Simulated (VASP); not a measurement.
A run of VASP 6.6.1 is set up as follows.

The input INCAR:

```
PREC = Accurate
ENCUT = 1300
EDIFF = 1E-7
ISMEAR = 0
SIGMA = 0.1
LREAL = F
LASPH = T
NELM = 120
ALGO = Normal
ISIF = 3
LWAVE = F
LCHARG = F
GGA = PE
IBRION = 2
NSW = 90
EDIFFG = -0.04
GGA_COMPAT = F
NELMIN = 4
```

The input KPOINTS:

```
regular mesh
0
Gamma
  4 4 6
```

The input POSCAR:

```
SnC2
1.0
    4.9876889098      0.0000000000      0.0000000000
    0.0000000000      5.1395576426      0.0000000000
    0.0000000000      0.0000000000      3.3570983047
Sn C
2 4
Direct
    0.5000000000      0.5000000000      0.5000000000
    0.0000000000      0.0000000000      0.0000000000
    0.2250000000      0.8250000000      0.5000000000
    0.7250000000      0.6750000000      0.0000000000
    0.7750000000      0.1750000000      0.5000000000
    0.2750000000      0.3250000000      0.0000000000
```

Potentials or basis: VASP PAW PBE potentials, release 64 (Sn_d, C_h).

The run is started by

```bash
$ cat potpaw_PBE.64/Sn_d/POTCAR potpaw_PBE.64/C_h/POTCAR > POTCAR
$ mpirun -np 1 vasp_std > vasp.out
```

Q: Predict the relaxed volume.

A: 14.56 Å³/atom.

Q: Estimate the relaxed cell.

A: a = 2.631 Å, b = 6.029 Å, c = 5.506 Å, α = 90.00°, β = 90.00°, γ = 90.00°.

Q: Predict the space group after relaxing (to 0.1 Å).

A: Pnnm (No. 58).

Step by step:
```csv
step,energy change (eV),largest force (eV/Å),pressure (GPa),volume (Å³)
1,0.0000,0.3937,9.88,86.06
3,-0.2470,0.3524,-0.83,93.33
5,-0.3859,0.4178,-0.68,91.78
7,-1.9671,1.1254,-5.28,82.06
9,-3.0853,0.6372,-6.58,78.57
11,-5.4039,6.4125,27.21,66.53
13,-5.4519,4.9980,20.01,67.54
15,-6.7823,2.7772,8.78,69.68
17,-8.2448,2.4008,-3.60,79.18
19,-8.7198,2.2484,-0.84,77.25
21,-9.0626,3.0269,5.43,77.13
23,-9.4508,1.2605,6.34,78.89
25,-9.6701,1.1681,-0.44,81.87
27,-9.7456,1.1204,1.24,82.80
29,-9.7881,0.4131,2.05,82.96
31,-9.8238,0.3157,1.61,84.77
33,-9.8381,0.0933,-0.67,86.80
35,-9.8413,0.1739,0.13,86.93
37,-9.8425,0.0438,0.27,86.98
39,-9.8433,0.0733,0.04,87.12
41,-9.8441,0.0165,-0.13,87.33
43,-9.8443,0.0141,0.09,87.34
```

Caveat: the highest band isn't always empty, so the run may have too few bands; a cell axis changed by over 15 % at a fixed basis, so the end point is rough.

Timing: the PBE cell relaxation behind this (6 atoms in its input) took 64 min on one MPI rank of Intel Xeon 6975P-C (Granite Rapids). The host was shared with other jobs.

Checking the settings:

The output of the VASP run above holds a warning:

```
Your highest band is occupied at some k-points! Unless you are
performing a calculation for an insulator or semiconductor, without
unoccupied bands, you have included TOO FEW BANDS!! Please increase
the parameter NBANDS in file INCAR to ensure that the highest band
is unoccupied at all k-points. It is always recommended to include
a few unoccupied bands to accelerate the convergence of
molecular-dynamics runs (even for insulators or semiconductors),
since the presence of unoccupied bands improves wavefunction
prediction and helps to suppress 'band-crossings'.
```

With 26 bands the highest one wasn't always empty. A run without an empty band can't tell whether further states should be occupied, and if they should, its results are off.

So the calculation was run again with this line in the INCAR, all else as before:

```
NBANDS = 37
```

The warning no longer appears.

|  | first run | second run |
| --- | --- | --- |
| relaxed volume per atom (Å³) | 14.56 | 14.55 |
| relaxed length of the first cell vector (Å) | 2.631 | 2.631 |
| relaxed length of the second cell vector (Å) | 6.029 | 6.028 |
| relaxed length of the third cell vector (Å) | 5.506 | 5.507 |

Here the values hardly move, which could only be known by checking.

Both runs used VASP 6.6.1, the later one in a build with local bug fixes. The second took 115 min on one core of an Intel Xeon 6975P-C, on a shared host.
